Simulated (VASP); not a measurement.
**GW on PtS2: a test of the settings**

Aim: test the GW correction to the gap of PtS2. The starting structure is a measured crystal structure from the Crystallography Open Database. The atoms were first relaxed with LDA in that cell, in a run that isn't shown, and the relaxed structure is the one below.

Calculated with VASP 6.6.1; GW on LDA orbitals, with plane waves and PAW data sets made for GW.

**1. Set-up**

The structure is trigonal, space group P-3m1 (No. 164). The conventional cell has a = 3.543 Å, b = 3.543 Å, c = 5.039 Å, α = 90.00°, β = 90.00°, γ = 120.00°. Nearest to Pt lie 6 S at 2.37 Å. S has 3 Pt at 2.37 Å nearest. Farther neighbours and most contacts between anions are not listed.

**2. G0W0 (response cutoff 100 eV, 3×3×2 mesh)**

It reads the orbitals and their derivatives (WAVECAR and WAVEDER) of a run with the empty bands, which follows a ground-state run; neither is shown.

Contents of INCAR:

```
SYSTEM = PtS2
PREC = Accurate
ENCUT = 300
ISMEAR = 0
SIGMA = 0.01
LREAL = .FALSE.
GGA = CA
NBANDS = 128
LASPH = .TRUE.
ALGO = EVGW0
NELMGW = 1
ENCUTGW = 100
NOMEGA = 40
PRECFOCK = Fast
NBANDSGW = 20
LWAVE = .FALSE.
LCHARG = .FALSE.
```

Contents of POSCAR:

```
PtS2
1.0
    3.5432000000      0.0000000000      0.0000000000
   -1.7716000000      3.0685012107      0.0000000000
    0.0000000000      0.0000000000      5.0388000000
Pt S
1 2
Direct
    0.0000000000      0.0000000000      0.0000000000
    0.6666666667      0.3333333333      0.7611866065
    0.3333333333      0.6666666667      0.2388133935
```

Contents of KPOINTS:

```
Automatic mesh
0
Gamma
3 3 2
0 0 0
```

Potentials, in the order of the species: Pt_GW and S_GW (LDA family, release 64).

On the command line:

```sh
> mpirun -np 4 vasp_std
```

The log of the run:

```text
[banner, memory and clock lines left out]
running    4 mpi-ranks, on    1 nodes
 distrk:  each k-point on    4 cores,    1 groups
 distr:  one band on    1 cores,    4 groups

 POSCAR found type information on POSCAR PtS
 POSCAR found :  2 types and       3 ions
|                                                                             |
|           W    W    AA    RRRRR   N    N  II  N    N   GGGG   !!!           |
|           W    W   A  A   R    R  NN   N  II  NN   N  G    G  !!!           |
|           W    W  A    A  R    R  N N  N  II  N N  N  G       !!!           |
|           W WW W  AAAAAA  RRRRR   N  N N  II  N  N N  G  GGG   !            |
|           WW  WW  A    A  R   R   N   NN  II  N   NN  G    G                |
|           W    W  A    A  R    R  N    N  II  N    N   GGGG   !!!           |
|                                                                             |
|     The default for ENCUTGWSOFT is different in this version of VASP.       |
|     please manually set ENCUTGWSOFT =100 in the INCAR file.                 |
|                                                                             |

 LDA part: xc-table for (Slater(with rela. corr.)+CA(PZ))
 , standard interpolation
 found WAVECAR, reading the header
 POSCAR, INCAR and KPOINTS ok, starting setup
 FFT: planning ... GRIDC
 FFT: planning ... GRID_SOFT
 FFT: planning ... GRID
 reading WAVECAR
 the WAVECAR file was read successfully
 initial charge from wavefunction
 available memory per node:    155.43 GB, setting MAXMEM to    159164

 The Fermi energy was updated, please check that it is located mid-gap
 values below the HOMO (VB) or above the LUMO (CB) will cause erroneous energies
 E-fermi :   6.9317

 calculate exact exchange contribution
 the WAVEDER file was read successfully
|                                                                             |
|           W    W    AA    RRRRR   N    N  II  N    N   GGGG   !!!           |
|           W    W   A  A   R    R  NN   N  II  NN   N  G    G  !!!           |
|           W    W  A    A  R    R  N N  N  II  N N  N  G       !!!           |
|           W WW W  AAAAAA  RRRRR   N  N N  II  N  N N  G  GGG   !            |
|           WW  WW  A    A  R   R   N   NN  II  N   NN  G    G                |
|           W    W  A    A  R    R  N    N  II  N    N   GGGG   !!!           |
|                                                                             |
|     Automatic setting of frequency mesh for GW failed. Frequency mesh       |
|     properly not suitable for determining QP energies. Consider             |
|     increasing number of kpoints.                                           |
|                                                                             |

energies w=
    0.000    0.000    0.423    0.000    0.844    0.000    1.260    0.000
    1.669    0.000    2.070    0.000    2.462    0.000    2.845    0.000
    3.220    0.000    3.586    0.000    3.947    0.000    4.303    0.000
    4.656    0.000    5.007    0.000    5.359    0.000    5.715    0.000
    6.077    0.000    6.447    0.000    6.829    0.000    7.227    0.000
    7.644    0.000    8.087    0.000    8.560    0.000    9.073    0.000
    9.634    0.000   10.254    0.000   10.950    0.000   11.742    0.000
   12.658    0.000   13.735    0.000   15.027    0.000   16.616    0.000
   18.622    0.000   21.243    0.000   24.815    0.000   29.975    0.000
   38.062    0.000   52.493    0.000   85.327    0.000  231.547    0.000
 responsefunction array rank=     124
 LDA part: xc-table for (Slater(with rela. corr.)+CA(PZ))
 , standard interpolation

 min. memory requirement per mpi rank     64.3 MB, per node    257.1 MB

 allocating  10 responsefunctions rank=   124
 shmem allocating  40 responsefunctions rank=   124
 response function shared by NCSHMEM nodes    1
 Doing           10  frequencies on each core in blocks of           40
NQ=   1    0.0000    0.0000    0.0000,
|.........|.........|.........|.........|.........|.........|.........|.........
 performed         77000 updates of chi_q(r,r)
 total number of BLAS operations          7.59 Gflops
NQ=   2    0.3333   -0.0000    0.0000,
|.........|.........|.........|.........|.........|.........|.........|.........
 performed        215000 updates of chi_q(r,r)
 total number of BLAS operations         24.36 Gflops
NQ=   3    0.3333    0.3333    0.0000,
|.........|.........|.........|.........|.........|.........|.........|.........
 performed        312000 updates of chi_q(r,r)
 total number of BLAS operations         36.16 Gflops
NQ=   4    0.0000    0.0000    0.5000,
|.........|.........|.........|.........|.........|.........|.........|.........
 performed        389000 updates of chi_q(r,r)
 total number of BLAS operations         44.46 Gflops
NQ=   5    0.3333   -0.0000    0.5000,
|.........|.........|.........|.........|.........|.........|.........|.........
 performed        527000 updates of chi_q(r,r)
 total number of BLAS operations         60.95 Gflops
NQ=   6    0.3333    0.3333    0.5000,
|.........|.........|.........|.........|.........|.........|.........|.........
 performed        624000 updates of chi_q(r,r)
 total number of BLAS operations         72.18 Gflops
 resolving degeneracies of screened two electron integrals

 calculate QP shifts <psi_nk| G(iteration)W_0 |psi_nk>: iteration 1
 entering main loop
```

Elapsed: 11 s, on 4 MPI ranks of AMD EPYC 7R43, shared host; peak memory 0.39 GiB.

The logs omit lines about the potential files and the build; timing stands in the text.

From OUTCAR (step 2):

```text
ion  position               nearest neighbor table
   1  0.000  0.000  0.000-   2 2.37   3 2.37   2 2.37   3 2.37   2 2.37   3 2.37
   2  0.667  0.333  0.761-   1 2.37   1 2.37   1 2.37
   3  0.333  0.667  0.239-   1 2.37   1 2.37   1 2.37

  LATTYP: Found a hexagonal cell.
 ALAT       =     3.5432000000
 C/A-ratio  =     1.4221043125

 Subroutine GETGRP returns: Found 12 space group operations
 (whereof 12 operations were pure point group operations)

The static configuration has the point symmetry D_3d.

 Found      6 irreducible k-points:

   k-points           NKPTS =      6   k-points in BZ     NKDIM =     18   number of bands    NBANDS=    128

   dimension x,y,z NGX =    20 NGY =   20 NGZ =   28
   dimension x,y,z NGXF=    40 NGYF=   40 NGZF=   56

   ENCUT  =  300.0 eV  22.05 Ry    4.70 a.u.   5.00  5.00  7.12*2*pi/ulx,y,z

   NELECT =      22.0000    total number of electrons

  energy-cutoff  :      300.00
  volume of cell :       54.78
      direct lattice vectors                 reciprocal lattice vectors
     3.543200000  0.000000000  0.000000000     0.282230752  0.162946001  0.000000000
    -1.771600000  3.068501211  0.000000000     0.000000000  0.325892001  0.000000000
     0.000000000  0.000000000  5.038800000     0.000000000  0.000000000  0.198459951

 k-points in reciprocal lattice and weights: Automatic mesh
   0.00000000  0.00000000  0.00000000       0.056
   0.33333333 -0.00000000  0.00000000       0.333
   0.33333333  0.33333333  0.00000000       0.111
   0.00000000  0.00000000  0.50000000       0.056
   0.33333333 -0.00000000  0.50000000       0.333
   0.33333333  0.33333333  0.50000000       0.111

 E-fermi :   6.9317

 QP shifts <psi_nk| G(iteration)W_0 |psi_nk>: iteration 1
 for sc-GW calculations column KS-energies equals QP-energies in previous step
 and V_xc(KS)=  KS-energies - (<T + V_ion + V_H > + <T+V_H+V_ion>^1  + <V_x>^1)
 k-point   1 :       0.0000    0.0000    0.0000
  band No.  KS-energies  QP-energies   sigma(KS)   V_xc(KS)     V^pw_x(r,r')   Z            occupation Imag(sigma)
    ...
      8       4.5634       4.2485     -13.4351     -12.9981     -17.0898       0.7206       2.0000       0.2833
      9       5.4840       5.3542     -14.1663     -13.9917     -16.0095       0.7435       2.0000       0.1760
     10       5.4840       5.3542     -14.1663     -13.9917     -16.0095       0.7435       2.0000       0.1760
     11       6.5584       6.5173     -13.9697     -13.9141     -15.2223       0.7380       2.0000       0.1409
     12       8.6848       9.2216     -12.8265     -13.5558      -9.5486       0.7360       0.0000      -0.0579
     13       8.6848       9.2216     -12.8265     -13.5558      -9.5486       0.7360       0.0000      -0.0579
     14      11.0560      11.4324     -10.1615     -10.6436      -5.9049       0.7808       0.0000      -0.0927
     15      11.8882      12.5467     -10.9853     -11.8326      -6.0533       0.7772       0.0000      -0.1584
    ...

 k-point   2 :       0.3333   -0.0000    0.0000
  band No.  KS-energies  QP-energies   sigma(KS)   V_xc(KS)     V^pw_x(r,r')   Z            occupation Imag(sigma)
    ...
      8       3.2913       3.0067     -13.2661     -12.8722     -16.7813       0.7226       2.0000       0.3183
      9       4.4852       4.2105     -13.5923     -13.2138     -16.8517       0.7256       2.0000       0.2656
     10       4.5950       4.3349     -13.7877     -13.4336     -16.7177       0.7346       2.0000       0.2414
     11       5.0276       4.8379     -13.5394     -13.2806     -16.0409       0.7330       2.0000       0.2210
     12       8.1049       8.5930     -12.7354     -13.3981      -9.3111       0.7365       0.0000      -0.0528
     13       8.9100       9.4801     -13.1035     -13.8862      -9.4413       0.7284       0.0000      -0.0893
     14      11.8140      12.4065     -11.0828     -11.8470      -6.3434       0.7754       0.0000      -0.1767
     15      13.7058      14.2736     -10.6055     -11.3468      -5.5751       0.7661       0.0000      -0.1994
    ...

 k-point   3 :       0.3333    0.3333    0.0000
  band No.  KS-energies  QP-energies   sigma(KS)   V_xc(KS)     V^pw_x(r,r')   Z            occupation Imag(sigma)
    ...
      8       3.0231       2.6699     -13.5255     -13.0277     -18.1949       0.7095       2.0000       0.3822
      9       3.8484       3.5959     -13.4906     -13.1501     -15.8919       0.7415       2.0000       0.2206
     10       5.1363       4.8636     -13.8001     -13.4279     -16.8978       0.7326       2.0000       0.2432
     11       5.1363       4.8636     -13.8001     -13.4279     -16.8978       0.7326       2.0000       0.2432
     12       7.3050       7.7798     -12.2527     -12.8899      -8.9280       0.7451       0.0000      -0.0331
     13       7.3050       7.7798     -12.2527     -12.8899      -8.9280       0.7451       0.0000      -0.0331
     14      11.6716      12.2630     -10.7235     -11.4890      -5.9449       0.7725       0.0000      -0.1739
     15      14.5783      15.1780     -10.6516     -11.4425      -5.4402       0.7582       0.0000      -0.2107
    ...

 k-point   4 :       0.0000    0.0000    0.5000
  band No.  KS-energies  QP-energies   sigma(KS)   V_xc(KS)     V^pw_x(r,r')   Z            occupation Imag(sigma)
    ...
      8       3.8403       3.6749     -12.8246     -12.6019     -15.1101       0.7425       2.0000       0.3078
      9       5.2338       5.0950     -14.0363     -13.8489     -15.9044       0.7406       2.0000       0.1799
     10       5.2338       5.0950     -14.0363     -13.8489     -15.9044       0.7406       2.0000       0.1799
     11       5.5184       5.3039     -13.8200     -13.5271     -16.5784       0.7325       2.0000       0.2214
     12       9.2622       9.8337     -13.1925     -13.9759      -9.6670       0.7296       0.0000      -0.0903
     13       9.2622       9.8337     -13.1925     -13.9759      -9.6670       0.7296       0.0000      -0.0903
     14      11.9400      12.3730     -10.4026     -10.9614      -5.8723       0.7749       0.0000      -0.1135
     15      13.5725      14.3011     -11.5774     -12.5431      -6.3167       0.7545       0.0000      -0.2450
    ...

[... 2 further parts left out ...]
```

G0W0 (response cutoff 100 eV, 3×3×2 mesh): the quasiparticle gap on this mesh is 1.263 eV, +0.516 eV from the LDA gap on the same points, with 128 bands.

**3. G0W0 (response cutoff 160 eV, 3×3×2 mesh)**

It reads the orbitals and their derivatives (WAVECAR and WAVEDER) of a run with the empty bands, which follows a ground-state run; neither is shown.

INCAR: that of step 2 with these lines changed.

```diff
@@ -7,3 +7,3 @@
 GGA = CA
-NBANDS = 128
+NBANDS = 252
 LASPH = .TRUE.
@@ -11,3 +11,3 @@
 NELMGW = 1
-ENCUTGW = 100
+ENCUTGW = 160
 NOMEGA = 40
```

POSCAR is that of step 2.

KPOINTS is that of step 2.

On the command line:

```sh
> mpirun -np 4 vasp_std
```

The log of the run:

```text
[banner, memory and clock lines left out]
running    4 mpi-ranks, on    1 nodes
[...]
|                                                                             |
|           W    W    AA    RRRRR   N    N  II  N    N   GGGG   !!!           |
|           W    W   A  A   R    R  NN   N  II  NN   N  G    G  !!!           |
|           W    W  A    A  R    R  N N  N  II  N N  N  G       !!!           |
|           W WW W  AAAAAA  RRRRR   N  N N  II  N  N N  G  GGG   !            |
|           WW  WW  A    A  R   R   N   NN  II  N   NN  G    G                |
|           W    W  A    A  R    R  N    N  II  N    N   GGGG   !!!           |
|                                                                             |
|     The default for ENCUTGWSOFT is different in this version of VASP.       |
|     please manually set ENCUTGWSOFT =160 in the INCAR file.                 |
|                                                                             |

 LDA part: xc-table for (Slater(with rela. corr.)+CA(PZ))
[...]
total number of BLAS operations         78.58 Gflops
NQ=   2    0.3333   -0.0000    0.0000,
|.........|.........|.........|.........|.........|.........|.........|.........
 performed        431000 updates of chi_q(r,r)
 total number of BLAS operations        210.46 Gflops
NQ=   3    0.3333    0.3333    0.0000,
|.........|.........|.........|.........|.........|.........|.........|.........
 performed        627000 updates of chi_q(r,r)
 total number of BLAS operations        310.15 Gflops
NQ=   4    0.0000    0.0000    0.5000,
|.........|.........|.........|.........|.........|.........|.........|.........
 performed        782000 updates of chi_q(r,r)
 total number of BLAS operations        395.77 Gflops
NQ=   5    0.3333   -0.0000    0.5000,
|.........|.........|.........|.........|.........|.........|.........|.........
 performed       1058000 updates of chi_q(r,r)
 total number of BLAS operations        536.43 Gflops
NQ=   6    0.3333    0.3333    0.5000,
|.........|.........|.........|.........|.........|.........|.........|.........
 performed       1254000 updates of chi_q(r,r)
 total number of BLAS operations        636.13 Gflops
 resolving degeneracies of screened two electron integrals

 calculate QP shifts <psi_nk| G(iteration)W_0 |psi_nk>: iteration 1
 entering main loop
[key lines of the parts left out:]
E-fermi :   6.9317
```

Elapsed: 22 s, on 4 MPI ranks; peak memory 0.63 GiB.

Parts of OUTCAR (step 3):

```text
 QP shifts <psi_nk| G(iteration)W_0 |psi_nk>: iteration 1
 for sc-GW calculations column KS-energies equals QP-energies in previous step
 and V_xc(KS)=  KS-energies - (<T + V_ion + V_H > + <T+V_H+V_ion>^1  + <V_x>^1)
 k-point   1 :       0.0000    0.0000    0.0000
  band No.  KS-energies  QP-energies   sigma(KS)   V_xc(KS)     V^pw_x(r,r')   Z            occupation Imag(sigma)
    ...
      8       4.5634       4.0089     -13.7691     -12.9981     -17.0898       0.7192       2.0000       0.2323
      9       5.4840       5.1031     -14.5054     -13.9917     -16.0095       0.7415       2.0000       0.1368
     10       5.4840       5.1031     -14.5054     -13.9917     -16.0095       0.7415       2.0000       0.1368
     11       6.5584       6.2745     -14.3000     -13.9141     -15.2223       0.7354       2.0000       0.1076
     12       8.6848       8.9966     -13.1306     -13.5558      -9.5486       0.7333       0.0000      -0.0793
     13       8.6848       8.9966     -13.1306     -13.5558      -9.5486       0.7333       0.0000      -0.0793
     14      11.0560      11.2916     -10.3414     -10.6436      -5.9049       0.7797       0.0000      -0.1097
     15      11.8882      12.3246     -11.2703     -11.8326      -6.0533       0.7762       0.0000      -0.1774
    ...

[... 1 part as in an earlier step ...]

[... 2 further parts left out ...]
[key lines of the parts left out:]
E-fermi :   6.9317
```

G0W0 (response cutoff 160 eV, 3×3×2 mesh): the quasiparticle gap on this mesh is 1.296 eV, +0.549 eV from the LDA gap on the same points, with 252 bands.

**Correction: the frequency grid was too coarse**

The log of the run of step 3 holds a warning that should have been acted on:

```text
 -----------------------------------------------------------------------------
|                                                                             |
|           W    W    AA    RRRRR   N    N  II  N    N   GGGG   !!!           |
|           W    W   A  A   R    R  NN   N  II  NN   N  G    G  !!!           |
|           W    W  A    A  R    R  N N  N  II  N N  N  G       !!!           |
|           W WW W  AAAAAA  RRRRR   N  N N  II  N  N N  G  GGG   !            |
|           WW  WW  A    A  R   R   N   NN  II  N   NN  G    G                |
|           W    W  A    A  R    R  N    N  II  N    N   GGGG   !!!           |
|                                                                             |
|     Automatic setting of frequency mesh for GW failed. Frequency mesh       |
|     properly not suitable for determining QP energies. Consider             |
|     increasing number of kpoints.                                           |
|                                                                             |
 -----------------------------------------------------------------------------
```

NOMEGA = 40 has to cover frequencies up to 233 eV, and near 10 eV its points are 0.62 eV apart. Its first step, 0.43 eV, is too large beside a starting gap of 0.75 eV. The warning suggests more k points, but the grid itself can be refined on the same mesh. Unless CSHIFT is set, fewer frequencies also mean a wider broadening of the response, and a wide broadening shifts the quasiparticle levels.

The rerun takes more frequencies, sets the end of the grid's dense part (OMEGAMAX), and fixes CSHIFT so that grid and broadening can be tested one at a time. After a fresh ground state and empty bands, the GW step runs with these changes:

```diff
-NOMEGA = 40
+NOMEGA = 384
+MAXMEM = 1400
+OMEGAMAX = 30
+CSHIFT = 0.2
```

MAXMEM only caps each rank's memory. Started by `mpirun -np 4 vasp_std`, it gives these band edges in OUTCAR:

```text
 k-point   1 :       0.0000    0.0000    0.0000
  band No.  KS-energies  QP-energies   sigma(KS)   V_xc(KS)     V^pw_x(r,r')   Z            occupation Imag(sigma)
    ...
     11       6.5584       6.3064     -14.2571     -13.9141     -15.2223       0.7346       2.0000       0.0104
    ...
 k-point   3 :       0.3333    0.3333    0.0000
  band No.  KS-energies  QP-energies   sigma(KS)   V_xc(KS)     V^pw_x(r,r')   Z            occupation Imag(sigma)
    ...
     12       7.3050       7.5431     -12.5698     -12.8899      -8.9280       0.7438       0.0000      -0.0466
```

The series that tests it:

| run | NOMEGA | OMEGAMAX (eV) | CSHIFT (eV) | spacing near 10 eV (eV) | grid warning | gap (eV) | wall time |
| --- | --- | --- | --- | --- | --- | --- | --- |
| first run | 40 | default | default | 0.62 | yes | 1.296 | 22 s |
| the same again | 40 | default | default | 0.62 | yes | 1.296 | 25 s |
| test | 192 | 30 | 0.4 | 0.30 | no | 1.248 | 41 s |
| test | 192 | 30 | 0.2 | 0.30 | no | 1.241 | 38 s |
| rerun | 384 | 30 | 0.2 | 0.15 | no | 1.237 | 61 s |

Doubling the grid from 192 to 384 points moves the gap by 5 meV, and the warning is gone. Halving the broadening from 0.4 to 0.2 eV moves it by 7 meV. So the frequency integration is now good to about 0.02 eV. Differences are taken before rounding. The first run was on 4 MPI ranks of AMD EPYC 7R43 (Zen 3), shared host. The new runs used another build of VASP 6.6.1, on 4 MPI ranks of AMD EPYC (Zen 3) in a virtual machine, shared host.

Each of these GW runs was repeated in this way:

| run | first gap (eV) | rerun (eV) | change (eV) | direct gap (eV) | NOMEGA | last doubling (eV) | wall time, on various hosts |
| --- | --- | --- | --- | --- | --- | --- | --- |
| G0W0 on LDA, 128 bands, ENCUTGW 100 eV (step 2) | 1.263 | 1.226 | -0.037 | 2.704 → 2.649 | 40 → 384 | 0.000 | 11 s (4 ranks) → 30 s (4 ranks) |
| G0W0 on LDA, 252 bands, ENCUTGW 160 eV (step 3) | 1.296 | 1.237 | -0.059 | 2.722 → 2.651 | 40 → 384 | -0.005 | 22 s (4 ranks) → 61 s (4 ranks) |

The coarse grids put every gap too high, by 0.04 to 0.06 eV. The reruns' values replace them. Differences between these gaps change by up to 0.022 eV. Any other number above that rests on the quasiparticle levels is still that of the coarse grid. The reruns keep the bands, response cutoff and k mesh of the first, so they say nothing about convergence in those.

(Part 1 of 2 ends here.)

[Lines on the potential files, build, host, timing and source positions are cut from VASP's logs without a mark.]

[Logs are printed without paths, hosts, clocks, repeated set-up lines and the standing remarks that a program may print on its own settings, such as how far it seeks lower states.]

[Hosts, paths, dates, database ids (printed as entryN), source tags and the programs' standing remarks are cut or masked in the printed files.]
